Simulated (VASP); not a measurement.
Set up this calculation in VASP 6.6.1, as the native input.

| Item | Value |
| --- | --- |
| Task | relaxation of cell and atoms |
| Functional | PBE |
| Potentials or basis | VASP PAW PBE potentials, release 64 (Si, Ge_d) |
| Cutoff | 600 eV |
| k mesh | 18 × 18 × 6 |
| Occupations | gaussian, width 0.1 eV |
| Spin | no spin polarisation |
| Dipole correction | no |
| Further INCAR settings | ALGO = Normal; EDIFF = 1e-07; IBRION = 2; EDIFFG = -0.01; NSW = 100; ISIF = 3 |

The structure of SiGe3 lies in POSCAR:

```
SiGe3
1.0
    2.8290619069      0.0000000000      0.0000000000
   -1.4145309535      2.4500394802      0.0000000000
    0.0000000000      0.0000000000     10.5411655714
Si Ge
1 3
Direct
    0.0000000000      0.0000000000      0.0000000000
    0.0000000000      0.0000000000      0.2436572842
    0.0000000000      0.0000000000      0.5000000000
    0.0000000000      0.0000000000      0.7563427158
```

The input as run:

INCAR

```
PREC = Accurate ; ENCUT = 600
EDIFF = 1E-7 ; ISMEAR = 0
SIGMA = 0.1 ; LREAL = F
LASPH = T ; NELM = 60
ALGO = Normal ; ISIF = 3
LWAVE = F ; LCHARG = F
GGA = PE ; IBRION = 2
NSW = 100 ; EDIFFG = -0.01
```

KPOINTS

```
Automatic mesh
0
Gamma
  18 18 6
```

Potentials or basis: VASP PAW PBE potentials, release 64 (Si, Ge_d).

The run is started by

```bash
$ cat potpaw_PBE.64/Si/POTCAR potpaw_PBE.64/Ge_d/POTCAR > POTCAR
$ mpirun -np 1 vasp_std > vasp.out
```

It gave:

The relaxed volume is 18.31 Å³/atom and the relaxed cell is a = 2.831 Å, b = 2.831 Å, c = 10.555 Å, α = 90.00°, β = 90.00°, γ = 120.00°. The space group after relaxing (to 0.1 Å) is P6/mmm (No. 191). The energy gained by relaxing is 0.0 meV/atom, the ionic steps are 2 and the pressure after relaxing is 0.0 GPa. The largest force after relaxing is 0.008 eV/Å.

Caveat: the highest band isn't always empty, so the run may have too few bands.

It took 4.9 min on 1 thread of Intel(R) Xeon(R) 6975P-C (Granite Rapids), with other jobs on the host, peak memory 0.42 GiB.

A second look at the settings:

There is a warning in the output of the VASP run above:

```
Your highest band is occupied at some k-points! Unless you are
performing a calculation for an insulator or semiconductor, without
unoccupied bands, you have included TOO FEW BANDS!! Please increase
the parameter NBANDS in file INCAR to ensure that the highest band
is unoccupied at all k-points. It is always recommended to include
a few unoccupied bands to accelerate the convergence of
molecular-dynamics runs (even for insulators or semiconductors),
since the presence of unoccupied bands improves wavefunction
prediction and helps to suppress 'band-crossings'.
```

With 27 bands the highest one wasn't always empty. A run without an empty band can't tell whether further states should be occupied, and if they should, its results are off.

The run was repeated with this line in the INCAR, and nothing else changed:

```
NBANDS = 38
```

The warning no longer appears.

|  | first run | second run |
| --- | --- | --- |
| relaxed volume per atom (Å³) | 18.31 | 18.30 |
| relaxed length of the first cell vector (Å) | 2.831 | 2.829 |
| relaxed length of the third cell vector (Å) | 10.555 | 10.560 |

Here the values hardly move, which could only be known by checking.

Both runs used VASP 6.6.1, the later one in a build with local bug fixes. The second took 11 min on one core of an Intel Xeon Platinum 8375C, on a shared host.
